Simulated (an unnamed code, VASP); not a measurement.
One calculation of Fe3Co2, two programs

```
Fe Co
1.0
     2.52798    0.00000    0.00000
    -1.26399    2.18929    0.00000
     0.00000    0.00000   19.84492
Fe Co
6 4
Cartesian
  0.0000 1.4595 14.8837
  0.0000 1.4595 2.9767
  0.0000 1.4595 6.9457
  1.2640 0.7298 16.8682
  1.2640 0.7298 4.9612
  1.2640 0.7298 12.8992
  0.0000 1.4595 18.8527
  0.0000 1.4595 10.9147
  1.2640 0.7298 0.9922
  1.2640 0.7298 8.9302
```

Alike in both runs: task single point; functional PBE; k mesh 6 × 6 × 1; occupations gaussian, width 0.1 eV; collinear spin.

```csv
,VASP,unnamed code
version,VASP 6.6.1,unnamed code
potentials or method,"VASP PAW PBE potentials, release 64 (Fe, Co)","scalar-relativistic, plane waves, PAW"
plane-wave cutoff (eV),520,420
valence electrons in the cell,84,164
```

The unnamed code gave:

```
gap on the k mesh at the Fermi level (eV)                     : none
pressure (GPa)                                                : 11.8
traceless stress, the component that is largest in VASP (GPa) : 8.83
rms of the force components (eV/Å)                            : 0.249
net moment per atom (μB)                                      : 2.17
size of the moment on the site where the two differ most (μB) : 1.70
```

Estimate VASP's values.

gap on the k mesh at the Fermi level (eV): none; pressure (GPa): 11.0; traceless stress, the component that is largest in VASP (GPa): 8.50; rms of the force components (eV/Å): 0.246; net moment per atom (μB): 2.16; size of the moment on the site where the two differ most (μB): 1.64.

Site moments also hang on the region over which each program counts them. Atom by atom the forces differ by 0.007 eV/Å (rms over components). A gap of «none» marks a metal or a gap that the smearing closes. VASP's potentials hold 84 valence electrons a cell and the unnamed code's 164, so a difference there can come from the potentials and not from the codes.

The k mesh is coarse, so the values compare programs but aren't converged. Noted on VASP's run: too few bands were computed for a metal, which may touch its energy and stress.

Run times:

|  | VASP | unnamed code |
| --- | --- | --- |
| wall time | not given | 14 s |
| run on | 1 core | 1 thread |
| processor | Intel Xeon 8259CL | Intel Xeon 6975P-C (Granite Rapids) |
| launch command | `mpirun -np 1 vasp_std > vasp.out` | `dft run input.yaml --threads 1 --pin off --max-ram 2560MiB --backend cpu --events-out ev --progress --plain --runs-dir out` |

Each run was timed once on a shared host, so it is rough. A time includes anything else that the run computed. The unnamed code was a development build.

A second look at the settings:

There is a warning in the output of the VASP run above:

```
Your highest band is occupied at some k-points! Unless you are
performing a calculation for an insulator or semiconductor, without
unoccupied bands, you have included TOO FEW BANDS!! Please increase
the parameter NBANDS in file INCAR to ensure that the highest band
is unoccupied at all k-points. It is always recommended to include
a few unoccupied bands to accelerate the convergence of
molecular-dynamics runs (even for insulators or semiconductors),
since the presence of unoccupied bands improves wavefunction
prediction and helps to suppress 'band-crossings'.
```

With 57 bands the highest one wasn't always empty. A run without an empty band can't tell whether further states should be occupied, and if they should, its results are off.

So the calculation was run again with this line in the INCAR, and nothing else changed:

```
NBANDS = 80
```

The warning no longer appears.

|  | first run | second run |
| --- | --- | --- |
| energy per atom, σ → 0 (eV) | -7.6017 | -7.6043 |
| pressure (GPa) | 11.04 | 11.33 |
| size of the cell's net moment (μB) | 21.63 | 21.76 |
| largest force on an atom (eV/Å) | 0.578 | 0.581 |

With the change the net moment rises by 0.13 μB and the pressure rises by 0.29 GPa. As far as this setting goes, the second run's values are the better ones. The other settings and the input cell are as before, and weren't tested.

Both runs used VASP 6.6.1, the later one in a build with local bug fixes that don't change this comparison.
